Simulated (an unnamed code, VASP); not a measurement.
# GaP: VASP beside the unnamed code, part 2 of 2

Aim: how closely do two programs agree when they are given the same cell, functional and k mesh? The cell is taken from a series of runs on this material, whose earlier steps may have relaxed, scaled, displaced or heated it; both programs get it as it stands.

VASP 6.6.1 and the unnamed code.

So far: Set-up; VASP: zone-centre phonons, LDA.

**3. The unnamed code: zone-centre phonons, LDA**

Level of this step: the unnamed code beside VASP: Kohn-Sham DFT, plane waves, LDA (unnamed code).

The unnamed code runs on its default PAW (the set named soft_2) files.

The same cell, functional (in two slightly different forms) and mesh now go to the unnamed code, which takes its cutoff from its data sets.

File input.yaml:

```yaml
crystal:
  lattice:
    - [-2.693730922, 0.0, 2.693730922]
    - [0.0, 2.693730922, 2.693730922]
    - [-2.693730922, 2.693730922, 0.0]
  atoms:
    - { symbol: Ga, position: [0.0, 0.0, 0.0] }
    - { symbol: P, position: [0.25, 0.25, 0.25] }
kpoints:
  mp_grid: { grid: [8, 8, 8] }
hamiltonian:
  xc: lda
scf:
  occupations: { method: fixed }
output:
  eigenvalues: true
phonons:
  method: dfpt
  dielectric: true
  rigid_motions: translations
```

Run with:

```sh
> dft run input.yaml --threads 4 --pin off --max-ram 8192MiB --backend cpu --events-out ev --progress --plain --runs-dir out
```

Numbers of over 12 decimals in the logs are rounded to 6 here.

The program printed:

```text
Engine: dft, x86_64-unknown-linux-gnu
Pseudopotentials: kind: paw
Pseudopotential: Ga, paw, valence charge 13, recommended cutoff 420 eV (normal), Ga.paw
Pseudopotential: P, paw, valence charge 5, recommended cutoff 420 eV (normal), P.paw
Functional definition: SPW92
  exchange = slater_x
  correlation = pw_c
Crystal: 2 atoms, lattice volume = 39.092 Å³
Basis set: ecut = 420 eV, 749 PW (Γ), exchange–correlation on 54×54×54 points (8 copies of the dense FFT grid, shifted against one another)
Bands: 13, of which v1, the nominal top of the filled ones, is band 9 counted from 1 (8 counted from 0)
Symmetry: 24 space group operations
k-points: 95 of 512 (irreducible under 4 space group operations, time reversal used)
Non-local potential: Ga, projectors of the file, l = 0: 2, l = 1: 2, l = 2: 3, l = 3: 1
Non-local potential: P, projectors of the file, l = 0: 2, l = 1: 2, l = 2: 2
PAW form: soft (Blöchl's): semilocal exchange-correlation on the pseudo side does not see the compensation charge
PAW frozen core: Ga, regenerated for the run's functional, and the local potential with it (the file was generated under x = pbe(κ = 0.804, μ = 0.219515), c = pbe(β = 0.066725))
PAW frozen core: P, regenerated for the run's functional, and the local potential with it (the file was generated under x = pbe(κ = 0.804, μ = 0.219515), c = pbe(β = 0.066725))
PAW one-centre angular grid: Ga, 590 points (default); XC on 64 Gauss nodes
PAW one-centre angular grid: P, 110 points (default); XC on 64 Gauss nodes
Initial density: superposition of atomic densities (neutral atoms: chi_scale 0, normalization atom), corrected by the library's trained network
Initial wavefunctions: pseudopotential atomic-orbital guess
Functional: x = slater, c = lda
SCF iter   1: F=—  HF=-4433.771436 eV  |F-HF|=—  |Δ(HF+E_count)|=         —  Δρ=6.39e-3  dr2=1.57e-2  ethr=1.77e-3  ⟨swp⟩=5.0  Hψ=6534  notcnv=0  defer=169
preconditioner: auto → none  [insulator: Δε(μ)=1.368 eV  Ē_g=15.656 eV  n_scr=14 (ndim 8)  ℏωp=25.2 eV  f_vac=0.009  ε∞_Penn≈3.6]
SCF iter   2: F=—  HF=-4433.765985 eV  |F-HF|=—  |Δ(HF+E_count)|=   5.45e-3  Δρ=3.06e-3  dr2=1.55e-3  ethr=8.70e-5  ⟨swp⟩=2.9  Hψ=2488  notcnv=0  defer=186
SCF iter   3: F=—  HF=-4433.765593 eV  |F-HF|=—  |Δ(HF+E_count)|=   3.92e-4  Δρ=9.66e-4  dr2=2.64e-4  ethr=8.60e-6  ⟨swp⟩=2.8  Hψ=2402  notcnv=0  defer=183
SCF iter   4: F=—  HF=-4433.765496 eV  |F-HF|=—  |Δ(HF+E_count)|=   9.70e-5  Δρ=3.72e-4  dr2=2.37e-5  ethr=1.47e-6  ⟨swp⟩=2.0  Hψ=2291  notcnv=0  defer=179
SCF iter   5: F=—  HF=-4433.765492 eV  |F-HF|=—  |Δ(HF+E_count)|=   3.69e-6  Δρ=2.00e-5  dr2=9.66e-8  ethr=1.31e-7  ⟨swp⟩=2.3  Hψ=2100  notcnv=0  defer=160
SCF iter   6: F=—  HF=-4433.765494 eV  |F-HF|=—  |Δ(HF+E_count)|=   1.47e-6  Δρ=4.23e-6  dr2=5.34e-9  ethr=5.37e-10  ⟨swp⟩=2.1  Hψ=2107  notcnv=0  defer=160
SCF iter   7: F=-4433.765494 eV  HF=-4433.765494 eV  |F-HF|=5.73e-11  |Δ(HF+E_count)|=   1.50e-9  Δρ=3.54e-7  dr2=5.54e-11  ethr=1.00e-12  ⟨swp⟩=11.9  Hψ=11072  notcnv=0
SCF 1 converged in 7 iterations: F = -4433.765494 eV  dr2 = 5.54e-11
  greatest PAW one-centre occupation: 0.994 electrons in one spin orbital (limit 2), on the Ga atom at site 0 (counted from 0), in its partial waves of l = 2
DFPT response loops at Γ: preconditioner auto → none (the input reference at scf.mixing.eps_inf says where Resta's filter doesn't serve); β = 0.50; Broyden in place of MSR1
── the response to a field inside a basis, on 10×10×10 k-points: an SCF that follows is theirs, and a resumed run solves both again ──
Bands: 10, of which v1, the nominal top of the filled ones, is band 9 counted from 1 (8 counted from 0)
k-points: 110
Initial density: handed on by an earlier stage of this run
Initial wavefunctions: pseudopotential atomic-orbital guess (no wavefunctions were taken with the density)
Eigensolver: Dense (110 Hₖ)
SCF iter   1: F=—  HF=-4433.767441 eV  |F-HF|=—  |Δ(HF+E_count)|=         —  Δρ=1.71e-4  dr2=8.12e-6  ethr=1.00e-1
preconditioner: auto → none  [insulator: Δε(μ)=1.506 eV  Ē_g=13.272 eV  n_scr=14 (ndim 8)  ℏωp=25.2 eV  f_vac=0.003  ε∞_Penn≈4.6]
SCF iter   2: F=—  HF=-4433.767438 eV  |F-HF|=—  |Δ(HF+E_count)|=   2.56e-6  Δρ=1.04e-4  dr2=1.57e-6  ethr=4.51e-8
SCF iter   3: F=—  HF=-4433.767438 eV  |F-HF|=—  |Δ(HF+E_count)|=   1.13e-7  Δρ=1.94e-5  dr2=6.03e-8  ethr=8.70e-9
SCF iter   4: F=-4433.767438 eV  HF=-4433.767438 eV  |F-HF|=1.48e-8  |Δ(HF+E_count)|=   1.60e-8  Δρ=4.87e-6  dr2=8.04e-9  ethr=3.35e-10
SCF 1 converged in 4 iterations: F = -4433.767438 eV  dr2 = 8.04e-9
DFPT response loops at Γ: mixed as the last ones told, above
WARN: field response: ε∞ stands inside a basis, on 10×10×10 points; the force constants stand on the 8×8×8 k-mesh, whose period is 10.79 times the interband length at k = (0.0000, 0.0000, 0.0000), direct gap 1.899 eV, under 14: take them and everything formed from them as unconverged, and compare with a denser kpoints.mp_grid
SCF converged after 7 iterations
Free energy (F): -4433.765494 eV
Harris-Foulkes:  -4433.765494 eV  (|F-HF|=5.73e-11)
Internal energy: -4433.765494 eV  (E = F + TS)
E sigma→0 (E₀):  -4433.765494 eV
Fermi energy:    7.289605 eV
--- Per-component energies (eV) ---
  E_band       = -57.960206
  E_kinetic    = 187.763982
  E_local      = -2182.437694  (includes V_loc(G=0)·N_el)
  E_nonlocal   = 462.045277
  E_hartree    = 1008.480266
  E_xc         = -130.698115
  E_vxc        = -120.395663  (∫ρ·V_xc dr)
  E_paw        = -2452.760841  (= ΣΔE_a)
  E_vpaw       = -421.896320  (= ΣTr[D̂ρ^β])
  E_aug_tail   = -0.000128  (compensation charges beyond the density's cutoff)
  E_ewald      = -1328.004072
  E_core_change = 1.845831  (= ΣΔE_core)
  E_smearing   = -0.000000  (= −TS)
  E_closure    = 0.000000  (closes the sum)
  Σ components = -4433.765494   (vs F -4433.765494, Δ=0.00e0)
--- Band table (eV; the first three rows and the last of 95) ---
  k-point 0: bands = [... 5 lower, -5.4975, 7.2896, 7.2896, 7.2896, 9.1884, 11.0658, 11.0658, 11.0658]
  k-point 1: bands = [... 5 lower, -5.2857, 5.6068, 7.0423, 7.0423, 9.7579, 11.4341, 11.4341, 11.7096]
  k-point 2: bands = [... 5 lower, -4.6839, 3.2741, 6.5838, 6.5838, 9.3985, 11.9538, 11.9538, 13.6479]
  k-point 94: bands = [... 5 lower, -2.3332, 0.2730, 4.4569, 4.4569, 8.7158, 8.9331, 17.9761, 17.9761]
--- Phonons (Γ-DFPT): 2 representative perturbations + reference, on 95 of 512 k-points (Σ response iterations 6) ---
  k mesh reduced under 4 symmetry operations, with k and −k counted as one. Each operation leaves every solved perturbation unchanged. A smaller set is not considered because the run solves the response to a homogeneous field
  ASR residual: 3.872e-4 → 0.000e0 eV/Å²; symmetrization residual: 2.886e-6 eV/Å²
  ASR residual per site (eV/Å²): 2.95e-5 3.87e-4
  Γ frequencies (cm⁻¹): 0.00 0.00 0.00 365.82 365.82 365.82
  ε∞ (high-frequency dielectric tensor):
       10.628144     0.000000     0.000000
        0.000000    10.628144    -0.000000
        0.000000    -0.000000    10.628144
  ε⁰ (static dielectric tensor: ions relaxed, cell fixed):
       12.461306     0.000000     0.000000
        0.000000    12.461306    -0.000000
        0.000000    -0.000000    12.461306
  ε⁰ − ε∞ (ionic part):
        1.833162     0.000000     0.000000
        0.000000     1.833162    -0.000000
        0.000000    -0.000000     1.833162
  softest optical mode at Γ: 365.82 cm⁻¹; the repairs (sum rule, projections) moved no ω² at Γ by more than (1.88 cm⁻¹)²
  Born effective charges Z* (e; rows j = field, columns β = displacement):
    site 0:
         2.04445   -0.00000    0.00000
         0.00000    2.04445   -0.00000
         0.00000   -0.00000    2.04445
    site 1:
        -2.04445    0.00000   -0.00000
        -0.00000   -2.04445    0.00000
        -0.00000    0.00000   -2.04445
  Z* charge neutrality: 1.042e-4 e pre-enforcement
  solved inside a basis spanned on kpoints, on 10×10×10 k-points transformed towards the longest dipole: ε∞ is read to err by 2.9e-2, Z* by 1.4e-2 e (field_mesh: kpoints solves on kpoints); Z* is corrected for what the basis lacks
  optical modes at Γ without the LO–TO term, one row a degenerate level:
      ω (cm⁻¹)  modes    IR ((D/Å)²/amu)
        365.82      3            13.4890
  optical modes at Γ + LO–TO along q̂ = [1.0000, 0.0000, 0.0000]:
      ω (cm⁻¹)  modes    IR ((D/Å)²/amu)
        365.82      2             8.9927
        396.11      1             4.4963
  optical modes at Γ + LO–TO along q̂ = [0.0000, 1.0000, 0.0000]:
      ω (cm⁻¹)  modes    IR ((D/Å)²/amu)
        365.82      2             8.9927
        396.11      1             4.4963
  optical modes at Γ + LO–TO along q̂ = [0.0000, 0.0000, 1.0000]:
      ω (cm⁻¹)  modes    IR ((D/Å)²/amu)
        365.82      2             8.9927
        396.11      1             4.4963
```

It took 16 s on 4 threads of Intel Xeon Platinum 8259CL at 2.50GHz (Skylake/Cascade Lake), shared host; peak memory 0.58 GiB.

**4. Differences**

Known differences besides the potentials themselves: fixed occupations in the unnamed code, narrow Gaussian smearing in VASP; VASP's response is taken on the typed mesh, the unnamed code refines its own for the field response alone; the cutoff is 420 eV in the unnamed code and 500 eV in VASP; VASP's log shows a relativistic correction to its local exchange, the unnamed code's none. Total energies have different zeros and are not compared.

The two programs side by side:

```csv
quantity,unnamed code,VASP,difference
ε∞ xx,10.63,11.43,-7.06 %
ε∞ yy,10.63,11.43,-7.06 %
ε∞ zz,10.63,11.43,-7.06 %
Born charge of Ga1 (mean of the diagonal) (e),2.04,2.11,-0.07
Born charge of P2 (mean of the diagonal) (e),-2.04,-2.11,+0.07
optical mode 1 to 3 (cm⁻¹),365.8,365.7,+0.04 %
```

Modes are paired by rising frequency, not by their patterns, so a pair may set unlike modes beside each other; they are those without the splitting of longitudinal modes.

**5. Summary of results**

| Property | Result |
| --- | --- |
| difference in ε∞ xx (zone-centre phonons, LDA) | -7.1 % |

In words: The difference in ε∞ xx is -7.1 % (zone-centre phonons, LDA), beyond the 5 % picked in this series as the mark of a large difference. What causes the difference of the zone-centre phonons, LDA pair stays open here. Such differences can come from data sets, numerical settings and the points named under the comparisons, not from the functional's error against experiment.

**Going back: too coarse a k mesh for the dielectric tensor**

The run discussed here is from an earlier part, so its input isn't shown above.

The dielectric tensor of VASP's phonon run of GaP at LDA comes from a 8×8×8 mesh. It converges far more slowly with the k mesh than the energy does, because the transitions with the least energy weigh most and often lie in a small part of the zone. VASP doesn't warn of that, so only denser meshes can show it.

The rerun has a denser mesh (without the modes, to save time). Changes to INCAR:

```diff
-IBRION = 8
-KPAR = 2
+KPAR = 8
```

KPOINTS:

```
Automatic mesh
0
Gamma
16 16 16
0 0 0
```

KPAR shares the k points among the ranks. Before and after:

| run | k mesh | ε∞ xx | Born charge xx of the first Ga (e) | Born charge xx of the first P (e) |
| --- | --- | --- | --- | --- |
| first run | 8×8×8 | 11.435 | 2.114 | -2.114 |
| the same again | 8×8×8 | 11.435 | 2.114 | -2.114 |
| test | 12×12×12 | 10.661 | 2.063 | -2.063 |
| rerun | 16×16×16 | 10.567 | 2.058 | -2.058 |

The last two rows agree within 0.095 in ε∞ and 0.005 e, so these results are converged in this setting to about that. The first run was on 2 MPI ranks of Intel Xeon Platinum 8559C (Emerald Rapids), shared host. The new runs used another build of VASP 6.6.1, on 8 MPI ranks of AMD EPYC (Zen 5) in a virtual machine, shared host.

ε∞ xx goes from 11.435 to 10.567 (-7.6 %), the Born charge xx of the first Ga goes from 2.114 to 2.058 e (-2.7 %) and the Born charge xx of the first P goes from -2.114 to -2.058 e (-2.7 %). These values supersede the first ones. Other numbers and conclusions above still rest on the first settings, and may be off too.

Beside the unnamed code, whose run is unchanged and keeps its own mesh (differences are the unnamed code less VASP):

| quantity | unnamed code | VASP, first | VASP, rerun | difference, first | difference, rerun |
| --- | --- | --- | --- | --- | --- |
| ε∞ xx | 10.628 | 11.435 | 10.567 | -0.807 | +0.061 |
| mean Born charge of the first Ga (e) | 2.044 | 2.114 | 2.058 | -0.070 | -0.014 |
| mean Born charge of the first P (e) | -2.044 | -2.114 | -2.058 | +0.070 | +0.014 |

The rerun lies closer to the unnamed code in every row, so VASP's set-up was at least part of the first difference there.

[Lines on the potential files, build, host, timing and source positions are cut from VASP's logs without a mark.]

[Logs are printed without paths, hosts, clocks, repeated set-up lines and the standing remarks that a program may print on its own settings, such as how far it seeks lower states.]

[Hosts, paths, dates, database ids (printed as entryN), source tags and the programs' standing remarks are cut or masked in the printed files.]

[VASP runs that did not converge can be left out without a line of their own.]
